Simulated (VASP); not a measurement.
# Ir (P6_3/mmc) in VASP: further runs

Ir is run at these levels: PBEsol; tasks: relaxation of cell and atoms, single point.

Everything below comes from runs of VASP 6.6.1. Logs are shortened: lines on timing, memory, paths and dates and some standing lists are left out, and cuts for length are marked.

## Step 1: The cell of the first run

Symmetry: P6_3/mmc, No. 194, hexagonal system. The conventional cell has a = 2.969 Å, b = 2.969 Å, c = 8.085 Å, α = 90.00°, β = 90.00°, γ = 120.00°. Within 2.3 Å of Ir (site symmetry -6m2) lie 3 Ir at 1.71 Å. Within 2.3 Å of Ir (site symmetry -6m2) lie 3 Ir at 1.71 Å.

## Step 2: Relaxation of cell and atoms, PBEsol

INCAR reads:

```
ALGO = Normal ; EDIFF = 1E-7
EDIFFG = -0.04 ; ENCUT = 500
GGA = PS ; GGA_COMPAT = False
IBRION = 2 ; ISIF = 3
ISMEAR = 0 ; LASPH = True
LCHARG = False ; LREAL = False
LWAVE = False ; NELM = 120
NELMIN = 4 ; NSW = 90
PREC = Accurate ; SIGMA = 0.1
```

KPOINTS reads:

```
k-points
0
Gamma
  6 6 2
```

POSCAR reads:

```
Ir
1.0
    2.9685882496      0.0000000000      0.0000000000
   -1.4842941248      2.5708728376      0.0000000000
    0.0000000000      0.0000000000      8.0851793791
Ir
4
Direct
    0.0000000000      0.0000000000      0.2500000000
    0.0000000000      0.0000000000      0.7500000000
    0.3333333333      0.6666666667      0.7500000000
    0.6666666667      0.3333333333      0.2500000000
```

Potentials or basis: VASP PAW PBE potentials, release 64 (Ir).

Command:

```console
$ cat potpaw_PBE.64/Ir/POTCAR > POTCAR
$ mpirun -np 1 vasp_std > vasp.out
```

OUTCAR:

```text
EDIFF = 1E-7
   EDIFFG = -0.04
   ENCUT = 500
   GGA = PS
   IBRION = 2
   ISIF = 3
   ISMEAR = 0
   LASPH = True
   LREAL = False
   NELM = 120
   NELMIN = 4
   NSW = 90
   PREC = Accurate

 ion  position               nearest neighbor table
   1  0.000  0.000  0.250-   4 1.71   4 1.71   4 1.71
   2  0.000  0.000  0.750-   3 1.71   3 1.71   3 1.71
   3  0.333  0.667  0.750-   2 1.71   2 1.71   2 1.71
   4  0.667  0.333  0.250-   1 1.71   1 1.71   1 1.71

  LATTYP: Found a hexagonal cell.
 ALAT       =     2.9685882496
 C/A-ratio  =     2.7235772358

  Lattice vectors:

 A1 = (   2.9685882496,   0.0000000000,   0.0000000000)
 A2 = (  -1.4842941248,   2.5708728376,   0.0000000000)
 A3 = (   0.0000000000,   0.0000000000,   8.0851793791)

Analysis of symmetry for initial positions (statically):
=====================================================================
 Subroutine PRICEL returns:
 Original cell was already a primitive cell.

 Routine SETGRP: Setting up the symmetry group for a
 hexagonal supercell.

 Subroutine GETGRP returns: Found 24 space group operations
 (whereof 12 operations were pure point group operations)
 out of a pool of 24 trial point group operations.

The static configuration has the point symmetry D_3d.
 The point group associated with its full space group is D_6h.

Analysis of symmetry for dynamics (positions and initial velocities):
=====================================================================
 Subroutine PRICEL returns:
 Original cell was already a primitive cell.

 Routine SETGRP: Setting up the symmetry group for a
 hexagonal supercell.

 Subroutine GETGRP returns: Found 24 space group operations
 (whereof 12 operations were pure point group operations)
 out of a pool of 24 trial point group operations.

The dynamic configuration has the point symmetry D_3d.
 The point group associated with its full space group is D_6h.

 Subroutine INISYM returns: Found 24 space group operations
 (whereof 12 operations are pure point group operations),
 and found     1 'primitive' translations

----------------------------------------------------------------------------------------

                                     Primitive cell

  volume of cell :      61.7050

  direct lattice vectors                    reciprocal lattice vectors
     2.968588250  0.000000000  0.000000000     0.336860459  0.194486477  0.000000000
    -1.484294125  2.570872838  0.000000000     0.000000000  0.388972953  0.000000000
     0.000000000  0.000000000  8.085179379     0.000000000  0.000000000  0.123683094

  length of vectors
     2.968588250  2.968588250  8.085179379     0.388972953  0.388972953  0.123683094

  position of ions in fractional coordinates (direct lattice)
     0.000000000  0.000000000  0.250000000
     0.000000000  0.000000000  0.750000000
     0.333333333  0.666666667  0.750000000
     0.666666667  0.333333333  0.250000000

  ion indices of the primitive-cell ions
   primitive index   ion index
                 1           1
                 2           2
                 3           3
                 4           4

----------------------------------------------------------------------------------------

 KPOINTS: k-points

Automatic generation of k-mesh.
 Grid dimensions read from file:
 generate k-points for:    6    6    2

 Generating k-lattice:

  Cartesian coordinates                     Fractional coordinates (reciprocal lattice)
     0.056143410  0.032414413  0.000000000     0.166666667  0.000000000  0.000000000
     0.000000000  0.064828826  0.000000000     0.000000000  0.166666667  0.000000000
     0.000000000  0.000000000  0.061841547     0.000000000  0.000000000  0.500000000

  Length of vectors
     0.064828826  0.064828826  0.061841547

  Shift w.r.t. Gamma in fractional coordinates (k-lattice)
     0.000000000  0.000000000  0.000000000

 Subroutine IBZKPT returns following result:
 ===========================================

 Found     14 irreducible k-points:

 Following reciprocal coordinates:
            Coordinates               Weight
  0.000000  0.000000  0.000000      1.000000
  0.166667  0.000000  0.000000      6.000000
  0.333333  0.000000  0.000000      6.000000
  0.500000  0.000000  0.000000      3.000000
  0.166667  0.166667  0.000000      6.000000
  0.333333  0.166667  0.000000     12.000000
  0.333333  0.333333  0.000000      2.000000
  0.000000  0.000000  0.500000      1.000000
  0.166667  0.000000  0.500000      6.000000
  0.333333  0.000000  0.500000      6.000000
  0.500000  0.000000  0.500000      3.000000
  0.166667  0.166667  0.500000      6.000000
  0.333333  0.166667  0.500000     12.000000
  0.333333  0.333333  0.500000      2.000000
   k-points           NKPTS =     14   k-points in BZ     NKDIM =     14   number of bands    NBANDS=     22
   number of dos      NEDOS =    301   number of ions     NIONS =      4
   total plane-waves  NPLWV =  34560
   dimension x,y,z NGX =    24 NGY =   24 NGZ =   60
   dimension x,y,z NGXF=    48 NGYF=   48 NGZF=  120
   ions per type =               4
   NGX,Y,Z   is equivalent  to a cutoff of  13.44, 13.44, 12.34 a.u.
   NGXF,Y,Z  is equivalent  to a cutoff of  26.88, 26.88, 24.67 a.u.
 SYSTEM =  unknown system
   PREC   = accura    normal or accurate (medium, high low for compatibility)
   ISTART =      0    job   : 0-new  1-cont  2-samecut
   ICHARG =      2    charge: 1-file 2-atom 10-const
   ISPIN  =      1    spin polarized calculation?
   LNONCOLLINEAR =      F non collinear calculations
   LSORBIT =      F    spin-orbit coupling
   LASPH  =      T    aspherical Exc in radial PAW
   ENCUT  =  500.0 eV  36.75 Ry    6.06 a.u.   5.41  5.41 14.74*2*pi/ulx,y,z
   NELM   =    120;   NELMIN=  4; NELMDL= -5     # of ELM steps
   EDIFF  = 0.1E-06   stopping-criterion for ELM
   LREAL  =      F    real-space projection
   EDIFFG = -.4E-01   stopping-criterion for IOM
   NSW    =     90    number of steps for IOM
   IBRION =      2    ionic relax: 0-MD 1-quasi-New 2-CG
   NFREE  =      1    steps in history (QN), initial steepest desc. (CG)
   ISIF   =      3    stress and relaxation
   ISYM   =      2    0-nonsym 1-usesym 2-fastsym
   POTIM  = 0.5000    time-step for ionic-motion
   TEBEG  =    0.0;   TEEND  =   0.0 temperature during run
   PSTRESS=    0.0 pullay stress
   NELECT =      36.0000    total number of electrons
   NUPDOWN=      -1.0000    fix difference up-down
   EMIN   =  10.00;   EMAX   =-10.00  energy-range for DOS
   EFERMI =   0.00;   METHOD = LEGACY
   ISMEAR =     0;   SIGMA  =   0.10  broadening in eV -4-tet -1-fermi 0-gaus
   EFERMI_NEDOS =   21; number of points for ismear=-14 and -15
   IALGO  =     38    algorithm
   IMIX   =      4    mixing-type and parameters
     AMIX     =   0.40;   BMIX     =  1.00
     AMIX_MAG =   1.60;   BMIX_MAG =  1.00
  volume/ion in A,a.u.               =      15.43       104.10
  Fermi-wavevector in a.u.,A,eV,Ry     =   1.367946  2.585043 25.460256  1.871276
  Thomas-Fermi vector in A             =   2.493954
   LORBIT       =      0    0 simple, 1 ext, 2 COOP (PROOUT), +10 PAW based schemes
   GGA     = PS    functional components
   LHFCALC =     F    Hartree Fock is set to
   AEXX    =    0.0000 exact exchange contribution
   IVDW    =     0    specifies the selected vdW correction
   LEPSILON=     F    determine dielectric tensor
   LRPA    =     F    only Hartree local field effects (RPA)
 conjugate gradient relaxation of ions
 non-spin polarized calculation
 Gauss-broadening in eV      SIGMA  =   0.10
  energy-cutoff  :      500.00
  volume of cell :       61.70
 maximum number of plane-waves:      1613
 NGX is ok and might be reduce to    24
   NGX = 11   NGY = 11   NGZ = 29

--------------------------------------- Ionic step        1  -------------------------------------------

 number of electron      35.9999998 magnetization

 Free energy of the ion-electron system (eV)
  ---------------------------------------------------
  ext. energy  EPLUGINS =         0.00000000
  ---------------------------------------------------
  free energy    TOTEN  =        32.65084555 eV

  energy without entropy =       32.68775318  energy(sigma->0) =       32.66929937

------------------------ aborting loop because EDIFF is reached ----------------------------------------

  FORCE on cell =-STRESS in cart. coord.  units (eV):
  Direction    XX          YY          ZZ          XY          YZ          ZX
  --------------------------------------------------------------------------------------
  -------------------------------------------------------------------------------------
  Total      240.0933367    240.0933367     -0.2544234      0.0000000      0.0000000      0.0000000
  in kB     6234.0527126   6234.0527129     -6.6061344      0.0000000      0.0000000      0.0000000
  external PRESSURE =    4153.8330970 kB  Pullay stress =       0.0000000 kB
[... 95 lines left out ...]
  FREE ENERGIE OF THE ION-ELECTRON SYSTEM (eV)
  ---------------------------------------------------
  free  energy   TOTEN  =        -0.4985666852 eV

  energy  without entropy=       -0.3113556388  energy(sigma->0) =       -0.40496116

 E-fermi :  -0.2025     XC(G=0):  -8.5204

 val. band max:       -0.2107316041   @ k =   0.3333   0.0000   0.0000
 cond. band min:      -0.1897940528   @ k =   0.0000   0.0000   0.0000
 fundamental gap:      0.0209375513
 Fermi energy:        -0.2025191157

 k-point     1 :       0.0000    0.0000    0.0000
  band No.  band energies     occupation
      1      -5.0540      2.00000
      2      -4.6374      2.00000
      3      -2.1691      2.00000
      4      -2.1691      2.00000
      5      -2.1573      2.00000
      6      -2.1573      2.00000
[... 339 lines left out ...]
     21       0.4635      0.00000
     22       0.4635      0.00000

 E-fermi :   2.1990     XC(G=0):  -9.9709

 val. band max:        2.1984477898   @ k =   0.0000   0.0000   0.0000
 cond. band min:       2.2040760331   @ k =   0.1667   0.1667   0.5000
 fundamental gap:      0.0056282433
 Fermi energy:         2.1989613799

 k-point     1 :       0.0000    0.0000    0.0000
  band No.  band energies     occupation
      1      -4.7974      2.00000
      2      -4.5022      2.00000
      3      -1.3147      2.00000
      4      -1.3147      2.00000
      5      -1.2908      2.00000
      6      -1.1920      2.00000
[... 339 lines left out ...]
     21       3.3872      0.00000
     22       3.3872      0.00000

 E-fermi :   3.8512     XC(G=0): -10.9754

 val. band max:        3.8472570323   @ k =   0.3333   0.0000   0.0000
 cond. band min:       3.8529322619   @ k =   0.3333   0.3333   0.0000
 fundamental gap:      0.0056752296
 Fermi energy:         3.8511677570

 k-point     1 :       0.0000    0.0000    0.0000
  band No.  band energies     occupation
      1      -3.6432      2.00000
      2      -2.8822      2.00000
      3      -0.4584      2.00000
      4      -0.0266      2.00000
      5      -0.0266      2.00000
      6       0.4318      2.00000
[... 339 lines left out ...]
     21       4.9385      0.00000
     22       4.9385      0.00000

[... ionic steps 4 to 30 ...]

--------------------------------------- Ionic step       31  -------------------------------------------

 number of electron      35.9999985 magnetization

------------------------ aborting loop because EDIFF is reached ----------------------------------------
[... 71 lines left out ...]
--------------------------------------- Ionic step       33  -------------------------------------------

 number of electron      35.9999985 magnetization

 Free energy of the ion-electron system (eV)
  ---------------------------------------------------
  ext. energy  EPLUGINS =         0.00000000
  ---------------------------------------------------
  free energy    TOTEN  =       -33.08090905 eV

  energy without entropy =      -33.03156858  energy(sigma->0) =      -33.05623882

 E-fermi :   6.3674     XC(G=0): -12.3032

 val. band max:        6.3605384314   @ k =   0.1667   0.1667   0.5000
 cond. band min:       6.3715560214   @ k =   0.1667   0.1667   0.0000
 fundamental gap:      0.0110175900
 Fermi energy:         6.3673766631

 k-point     1 :       0.0000    0.0000    0.0000
  band No.  band energies     occupation
      1      -2.5097      2.00000
      2      -0.4872      2.00000
      3       0.6080      2.00000
      4       0.6080      2.00000
      5       0.8863      2.00000
      6       2.5371      2.00000
[... 370 lines left out ...]
  FREE ENERGIE OF THE ION-ELECTRON SYSTEM (eV)
  ---------------------------------------------------
  free  energy   TOTEN  =       -33.0809090546 eV

  energy  without entropy=      -33.0315685764  energy(sigma->0) =      -33.05623882

 reached required accuracy - stopping structural energy minimisation
```

Run time: 8.1 min. Hardware: 1 thread of AMD EPYC 9R45 (Zen 5), shared host; peak memory 0.17 GiB.

Results:

```yaml
Free_energy: -33.0809 eV
Relaxed_volume: 18.51 Å³/atom
Relaxed_cell: a = 4.266 Å, b = 4.266 Å, c = 4.697 Å, α = 90.00°, β = 90.00°, γ = 120.00°
Space_group_after_relaxing_to_0.05_Å: P6_3/mmc (No. 194)
Energy_gained_by_relaxing: 16432.9 meV/atom
Ionic_steps: 33
Pressure_after_relaxing: 0.0 GPa
```

Step by step:
```tsv
step	energy change (eV)	largest force (eV/Å)	pressure (GPa)	volume (Å³)
1	0.0000	0.0000	415.38	61.70
2	284.6270	0.0000	-29.47	933.58
3	-33.1494	0.0000	-40.09	249.68
4	-49.8888	0.0000	-23.64	187.02
5	-56.7117	0.0000	-21.28	151.08
6	-60.2721	0.0000	25.07	101.48
7	-60.9622	0.0000	-12.40	123.73
8	-61.5137	0.0000	-4.50	115.91
9	-61.5530	0.0000	-0.73	113.23
10	-61.5470	0.0000	-2.49	114.42
11	-61.5665	0.0000	2.81	108.46
12	-61.5783	0.0000	0.70	110.67
13	-61.6199	0.0000	0.77	108.83
14	-61.7984	0.0000	1.18	103.30
15	-62.5453	0.0000	2.42	92.28
16	-64.6492	0.0000	24.34	70.42
17	-64.6562	0.0000	24.71	70.28
18	-64.6740	0.0000	25.78	69.85
19	-64.6950	0.0000	28.12	68.98
20	-64.6681	0.0000	33.77	67.24
21	-64.6975	0.0000	29.36	68.56
22	-64.7224	0.0000	28.91	68.62
23	-64.7949	0.0000	27.54	68.80
24	-64.9293	0.0000	24.94	69.16
25	-65.1599	0.0000	20.08	69.86
26	-65.4932	0.0000	11.71	71.25
27	-65.7258	0.0000	0.15	73.92
28	-65.7299	0.0000	1.23	73.61
29	-65.7297	0.0000	0.89	73.70
30	-65.7303	0.0000	0.73	73.76
31	-65.7315	0.0000	0.26	73.92
32	-65.7308	0.0000	-0.64	74.25
33	-65.7318	0.0000	-0.03	74.02
```

Final structure:
```
CELL_PARAMETERS angstrom
4.26590 0.00000 0.00000
-2.13295 3.69437 0.00000
0.00000 0.00000 4.69698
ATOMIC_POSITIONS crystal
Ir 0.00000 0.00000 0.25000
Ir 0.00000 0.00000 0.75000
Ir 0.33333 0.66667 0.75000
Ir 0.66667 0.33333 0.25000
```

Caveat: the k points lie up to 0.67 Å⁻¹ apart in the final cell; the volume moved by over 15 % at a fixed basis, so the end points are rough; the bands computed are all filled at some k points, so no gap is given; the PAW data sets were made with another functional, which shifts forces and pressure a little; spin-orbit coupling is left out, which moves the levels of the heavy elements.

(Continued in part 2 of 2.)

Follow-up:

There is a warning in the output of one of the VASP runs behind these results (Ir, PBEsol, 6×6×2 mesh):

```
Your highest band is occupied at some k-points! Unless you are
performing a calculation for an insulator or semiconductor, without
unoccupied bands, you have included TOO FEW BANDS!! Please increase
the parameter NBANDS in file INCAR to ensure that the highest band
is unoccupied at all k-points. It is always recommended to include
a few unoccupied bands to accelerate the convergence of
molecular-dynamics runs (even for insulators or semiconductors),
since the presence of unoccupied bands improves wavefunction
prediction and helps to suppress 'band-crossings'.
```

With 22 bands the highest one wasn't always empty. A run without an empty band can't tell whether further states should be occupied, and if they should, its results are off.

So the calculation was run again with this line in the INCAR, all else as before:

```
NBANDS = 31
```

The warning no longer appears.

|  | first run | second run |
| --- | --- | --- |
| energy per atom, σ → 0 (eV) | -8.2641 | -8.2641 |
| relaxed volume per atom (Å³) | 18.51 | 18.49 |
| relaxed length of the first cell vector (Å) | 4.266 | 4.266 |
| relaxed length of the third cell vector (Å) | 4.697 | 4.694 |

Here the values hardly move, which could only be known by checking.

Both runs used VASP 6.6.1, the later one in a build with local bug fixes. The second took 6.7 min on one core of an Intel Xeon 6975P-C, on a shared host.
